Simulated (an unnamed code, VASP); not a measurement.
# HfTe2: VASP beside the unnamed code, part 2 of 2

One calculation is typed for both programs; each brings its own data sets. How far apart do they land? The cell is taken from a series of runs on this material, whose earlier steps may have relaxed, scaled, displaced or heated it; both programs get it as it stands.

VASP 6.6.1 and the unnamed code.

So far: Starting point; VASP: zone-centre phonons, PBEsol.

**3. The unnamed code: zone-centre phonons, PBEsol**

Level of this step: the unnamed code beside VASP: Kohn-Sham DFT, plane waves, PBEsol (unnamed code).

The unnamed code runs on its PAW soft_1 files.

The same cell, functional, mesh and smearing now go to the unnamed code, which takes its cutoff from its data sets.

File input.yaml:

```yaml
crystal:
  lattice:
    - [3.7638758423, 0.0, 0.0]
    - [-1.8819379211, 3.2596120961, 0.0]
    - [0.0, 0.0, 30.424]
  atoms:
    - { symbol: Hf, position: [0.0, 0.0, 0.328687878] }
    - { symbol: Te, position: [0.3333333333, 0.6666666667, 0.3889452624] }
    - { symbol: Te, position: [0.6666666667, 0.3333333333, 0.2684304936] }
  periodic: [true, true, false]
kpoints:
  mp_grid: { grid: [12, 12, 1] }
hamiltonian:
  xc: pbesol
  pseudopotentials: { kind: paw, paw: { folder: soft_1 }, xc_functional: pbe }
scf:
  occupations: { method: methfessel_paxton, width: 0.2 }
output:
  eigenvalues: true
phonons:
  method: dfpt
```

Run with:

```sh
> dft run input.yaml --threads 4 --pin off --max-ram 16384MiB --backend cpu --events-out ev --progress --plain --runs-dir out
```

Numbers of over 12 decimals in the logs are rounded to 6 here.

Log:

```text
Warning: crystal.symmetry: narrowed to the stabiliser of the run's FFT grids — unitary ops 12 → 6. A phonons.method: dfpt run fills in the rows of the dynamical matrix that it does not solve by its symmetry operations, which is exact only for operations that map its FFT grids onto themselves: filled in by any other, the frequencies could depend on the order in which like atoms are typed, or, by more than the grids' own error, on where the crystal sits among the grids' points. Excluded: 6 operations. The run can therefore solve more perturbations, solve them on more k-points, or both, and cost more. [rest of the remark cut]
Engine: dft, aarch64-unknown-linux-gnu
Pseudopotentials: kind: paw
Pseudopotential: Hf, paw, valence charge 26, recommended cutoff 420 eV (normal), soft_1/Hf.paw
Pseudopotential: Te, paw, valence charge 16, recommended cutoff 420 eV (normal), soft_1/Te.paw
Functional definition: PBEsol
  exchange = pbesol_x
  correlation = pbesol_c
Crystal: 3 atoms, lattice volume = 373.265 Å³
Basis set: ecut = 420 eV, 7361 PW (Γ), exchange–correlation on 54×54×432 points (8 copies of the dense FFT grid, shifted against one another)
Bands: 35, of which v1, the nominal top of the filled ones, is band 29 counted from 1 (28 counted from 0)
Symmetry: 12 space group operations
k-points: 43 of 144 (irreducible under 2 space group operations, time reversal used)
Non-local potential: Hf, projectors of the file, l = 0: 3, l = 1: 2, l = 2: 2, l = 3: 3
Non-local potential: Te, projectors of the file, l = 0: 2, l = 1: 2, l = 2: 2, l = 3: 1
PAW form: soft (Blöchl's): semilocal exchange-correlation on the pseudo side does not see the compensation charge
PAW frozen core: Hf, regenerated for the run's functional, and the local potential with it (the file was generated under x = pbe(κ = 0.804, μ = 0.219515), c = pbe(β = 0.066725))
PAW frozen core: Te, regenerated for the run's functional, and the local potential with it (the file was generated under x = pbe(κ = 0.804, μ = 0.219515), c = pbe(β = 0.066725))
PAW one-centre angular grid: Hf, 590 points (default); XC on 64 Gauss nodes
PAW one-centre angular grid: Te, 590 points (default); XC on 64 Gauss nodes
Initial density: superposition of atomic densities (neutral atoms: chi_scale 0, normalization atom)
Initial wavefunctions: pseudopotential atomic-orbital guess
Functional: x = pbesol(κ = 0.804, μ = 0.123457), c = pbesol(β = 0.046)
iter 1 solved again at ethr=1.77e-3 eV; its pass at ethr=3.10e-3 eV (dr2=1.02e0 eV) is discarded
SCF iter   1: F=—  HF=-29404.553862 eV  |F-HF|=—  |Δ(HF+E_count)|=         —  Δρ=1.28e-2  dr2=1.07e0  ethr=1.77e-3  ⟨swp⟩=1.2  Hψ=11250  notcnv=0
preconditioner: auto → LDOS  [insulator: Δε(μ)=0.159 eV  Ē_g=11.235 eV  σ=0.200 eV  W_gap=0.62  n_scr=48 (ndim 8)  ℏωp=10.5 eV  f_vac=0.745  D(μ)=0.85/eV (n_scr^D=6)  ε∞_Penn≈1.9  β→1.0]
SCF iter   2: F=—  HF=-29404.634285 eV  |F-HF|=—  |Δ(HF+E_count)|=   8.04e-2  S|Δr|=    0.00e0  Δρ=9.93e-3  dr2=1.70e0  ethr=1.77e-3  ⟨swp⟩=4.9  Hψ=4404  notcnv=0  defer=22
SCF iter   3: F=—  HF=-29404.282491 eV  |F-HF|=—  |Δ(HF+E_count)|=   3.52e-1  S|Δr|=    0.00e0  Δρ=2.49e-3  dr2=6.18e-2  ethr=1.77e-3  ⟨swp⟩=4.0  Hψ=4058  notcnv=0  defer=49
SCF iter   4: F=—  HF=-29404.268677 eV  |F-HF|=—  |Δ(HF+E_count)|=   1.38e-2  S|Δr|=    0.00e0  Δρ=7.17e-4  dr2=2.29e-3  ethr=1.07e-4  ⟨swp⟩=3.5  Hψ=3044  notcnv=0  defer=48
SCF iter   5: F=—  HF=-29404.268931 eV  |F-HF|=—  |Δ(HF+E_count)|=   2.53e-4  S|Δr|=    0.00e0  Δρ=2.77e-4  dr2=5.26e-4  ethr=3.95e-6  ⟨swp⟩=3.0  Hψ=3263  notcnv=0  defer=48
SCF iter   6: F=—  HF=-29404.268740 eV  |F-HF|=—  |Δ(HF+E_count)|=   1.91e-4  S|Δr|=    0.00e0  Δρ=1.11e-4  dr2=4.27e-5  ethr=9.08e-7  ⟨swp⟩=2.8  Hψ=2837  notcnv=0  defer=48
SCF iter   7: F=—  HF=-29404.268744 eV  |F-HF|=—  |Δ(HF+E_count)|=   4.08e-6  S|Δr|=    0.00e0  Δρ=3.81e-5  dr2=3.83e-6  ethr=7.36e-8  ⟨swp⟩=2.8  Hψ=3358  notcnv=0  defer=48
SCF iter   8: F=—  HF=-29404.268835 eV  |F-HF|=—  |Δ(HF+E_count)|=   9.04e-5  S|Δr|=    0.00e0  Δρ=4.18e-6  dr2=8.93e-8  ethr=6.60e-9  ⟨swp⟩=2.9  Hψ=2986  notcnv=0  defer=49
SCF iter   9: F=—  HF=-29404.268835 eV  |F-HF|=—  |Δ(HF+E_count)|=   1.02e-7  S|Δr|=    0.00e0  Δρ=1.31e-6  dr2=7.29e-9  ethr=1.54e-10  ⟨swp⟩=3.5  Hψ=3385  notcnv=0  defer=49
SCF iter  10: F=—  HF=-29404.268835 eV  |F-HF|=—  |Δ(HF+E_count)|=   2.95e-8  S|Δr|=    0.00e0  Δρ=2.16e-7  dr2=1.43e-10  ethr=1.26e-11  ⟨swp⟩=3.7  Hψ=3553  notcnv=0  defer=49
SCF iter  11: F=-29404.268835 eV  HF=-29404.268835 eV  |F-HF|=1.35e-10  |Δ(HF+E_count)|=   2.06e-9  S|Δr|=    0.00e0  Δρ=3.26e-8  dr2=5.22e-12  ethr=1.00e-12  ⟨swp⟩=22.2  Hψ=13209  notcnv=0
SCF 1 converged in 11 iterations: F = -29404.268835 eV  dr2 = 5.22e-12
  greatest PAW one-centre occupation: 0.998 electrons in one spin orbital (limit 2), on the Hf atom at site 0 (counted from 0), in its partial waves of l = 3
DFPT response loops at Γ: preconditioner auto → none (partly filled bands, converged f_vac=0.752); β = 0.50; Broyden in place of MSR1
SCF converged after 11 iterations
Stability not checked: this state was not tested for a lower state beside it, because cold or Methfessel-Paxton smearing, or corrected tetrahedra, fill the levels in a way that the test cannot read (fill_not_monotonic; see scf.lower_state_search)
Free energy (F): -29404.268835 eV
Harris-Foulkes:  -29404.268835 eV  (|F-HF|=1.35e-10)
Internal energy: -29404.266489 eV  (E = F + TS)
E sigma→0 (E₀):  -29404.268248 eV
Entropy (-TS):   -0.002346 eV (-0.782 meV/atom)
Fermi energy:    -4.716009 eV
--- Per-component energies (eV) ---
  E_band       = -1558.522036
  E_kinetic    = 754.428692
  E_local      = -157657.329899  (includes V_loc(G=0)·N_el)
  E_nonlocal   = 204.722006
  E_hartree    = 78227.890184
  E_xc         = -507.359163
  E_vxc        = -458.150636  (∫ρ·V_xc dr)
  E_paw        = -16765.678466  (= ΣΔE_a)
  E_vpaw       = -857.972388  (= ΣTr[D̂ρ^β])
  E_aug_tail   = 0.000272  (compensation charges beyond the density's cutoff)
  E_ewald      = 66337.059207
  E_core_change = 2.000679  (= ΣΔE_core)
  E_smearing   = -0.002346  (= −TS)
  E_closure    = -0.000000  (closes the sum)
  Σ components = -29404.268835   (vs F -29404.268835, Δ=0.00e0)
--- Band table (eV; the first three rows and the last of 43) ---
  k-point 0: bands = [... 25 lower, -6.3088, -6.3088, -3.9116, -3.7632, -3.7632, -3.4857, -3.4857, -0.6492 (-0.6511°), ... 2 higher]
  k-point 1: bands = [... 25 lower, -6.2858, -6.0006, -4.7686, -4.2878, -3.8299, -3.1248, -2.9790, -0.7430 (-0.7432°), ... 2 higher]
  k-point 2: bands = [... 25 lower, -6.2532, -6.1604, -5.8062, -4.8292, -3.9960, -2.8885, -2.4978, -1.2249 (-1.2249°), ... 2 higher]
  k-point 42: bands = [... 25 lower, -7.5346, -7.3420, -7.2349, -6.5711, -3.0403, -3.0384, -1.4961, -1.3503, ... 2 higher]
  ° read free of the cell's end (the report's vacuum.weakly_bound_levels)
--- Phonons (Γ-DFPT): 6 representative perturbations + reference, on 43 of 144 k-points (Σ response iterations 28) ---
  ASR residual: 1.262e-4 → 0.000e0 eV/Å²; symmetrization residual: 4.317e-5 eV/Å²
  The last average, over the group as it would stand without the narrowing to the FFT grids, took up to 2.477e-5 eV/Å² of the zone centre's force constants
  ASR residual per site (eV/Å²): 3.21e-5 1.26e-4 1.11e-4
  Γ frequencies (cm⁻¹): 0.00 0.00 0.00 99.23 99.23 108.09 108.09 146.16 189.72
  non-analytic LO–TO correction: not included (Born effective charges unavailable; polar crystals: no LO–TO splitting at Γ)
```

Run time: 2.4 min. Hardware: 4 threads of Arm Neoverse V1, shared host; peak memory 2 GiB.

In the SCF lines HF is the Harris–Foulkes energy and dr2 the Hartree energy of the density residual, in eV; the loop may stop once dr2 is under the threshold and the program's other checks hold. Hψ counts applications of the Hamiltonian.

**4. Differences**

Known differences besides the potentials themselves: the unnamed code cuts the interaction across the vacuum, VASP repeats the sheet with a dipole correction (LDIPOL); the data sets hold 58 valence electrons in the unnamed code (on its PAW soft_1 files) and 22 in VASP; the cutoff is 420 eV in the unnamed code and 500 eV in VASP; the unnamed code makes its cores anew for this functional, VASP keeps those of its PBE data sets. Total energies have different zeros and are not compared.

Compared:

| quantity | unnamed code | VASP | difference |
| --- | --- | --- | --- |
| frequency 1 of the sorted lists (cm⁻¹) | 0.0 | -19.3 | +19.3 |

That frequency is where the two lists differ most. Here are all the zone-centre modes by rising frequency (cm⁻¹; imaginary ones negative). Three are rigid translations and should lie at zero:

| program | modes |
| --- | --- |
| unnamed code | 0.0, 0.0, 0.0, 99.2, 99.2, 108.1, 108.1, 146.2, 189.7 |
| VASP | -19.3, -0.1, -0.1, 99.3, 99.3, 107.6, 107.6, 146.5, 192.4 |

Not compared: the zone-centre modes one by one (VASP has an acoustic mode far from zero). Where the cell holds vacuum, a pressure given here is an average over it and none of the material.

**5. What came out**

```json
{
 "difference in frequency 1 of the sorted lists (zone-centre phonons, PBEsol)": "19 cm⁻¹"
}
```

The difference in frequency 1 of the sorted lists is 19 cm⁻¹ (zone-centre phonons, PBEsol). The data sets hold unlike numbers of valence electrons (58 in the unnamed code and 22 in VASP), so part of the differences may come from the potentials. What causes the difference of the zone-centre phonons, PBEsol pair stays open here. How closely two codes agree says nothing of how well the functional describes the real material.

**Correction: the dipole correction in a response run**

The run discussed here is shown in an earlier part, not in this one.

The input of VASP's phonon run of HfTe2 at PBEsol combines linear response (IBRION = 8) with the dipole correction (LDIPOL). VASP doesn't warn of that, but in this version the combination can spoil the modes that move atoms along the normal. The modes show it: a free slab can be moved in any direction at no cost, so three of them must be zero, yet only two lie within 10 cm⁻¹ of zero.

The rerun leaves the dipole correction out. Changes to INCAR:

```diff
-LDIPOL = .TRUE.
-IDIPOL = 3
-DIPOL = 0.5 0.5 0.329
-LVHAR = .TRUE.
-KPAR = 2
+KPAR = 8
```

KPAR shares the k points among the ranks. The runs side by side:

| run | LDIPOL |
| --- | --- |
| first run | on |
| rerun | off |
| finite displacements | on |

The modes in cm⁻¹, with imaginary ones negative and each column sorted, so that a row need not be the same vibration throughout:

| no. | first run | rerun | finite displacements | unnamed code, unchanged |
| --- | --- | --- | --- | --- |
| 1 | -19.3 | -0.1 | 0.0 | 0.0 |
| 2 | -0.1 | -0.1 | 0.0 | 0.0 |
| 3 | -0.1 | 0.0 | 0.0 | 0.0 |
| 4 | 99.3 | 99.2 | 99.2 | 99.2 |
| 5 | 99.3 | 99.2 | 99.2 | 99.2 |
| 6 | 107.6 | 107.6 | 107.5 | 108.1 |
| 7 | 107.6 | 107.6 | 107.5 | 108.1 |
| 8 | 146.5 | 146.4 | 146.5 | 146.2 |
| 9 | 192.4 | 189.6 | 189.6 | 189.7 |

Finite displacements (IBRION = 6) are an independent check, and do work with the dipole correction. Row by row, the rerun and that check differ by at most 0.2 cm⁻¹. The first run was on 2 MPI ranks of Intel Xeon 6975P-C (Granite Rapids), shared host. The new runs used another build of VASP 6.6.1, on 8 MPI ranks of AMD EPYC (Zen 4) in a virtual machine, shared host.

Row by row, the first run and the rerun differ most at no. 1 (-19.3 against -0.1 cm⁻¹). Row by row, the rerun and the unnamed code differ by at most 0.6 cm⁻¹. The new values replace the first ones. The other numbers above are still those of the first settings.

[Lines on the potential files, build, host, timing and source positions are cut from VASP's logs without a mark.]

[Logs are printed without paths, hosts, clocks, repeated set-up lines and the standing remarks that a program may print on its own settings, such as how far it seeks lower states.]

[Hosts, paths, dates, database ids (printed as entryN), source tags and the programs' standing remarks are cut or masked in the printed files.]

[VASP runs that did not converge can be left out without a line of their own.]
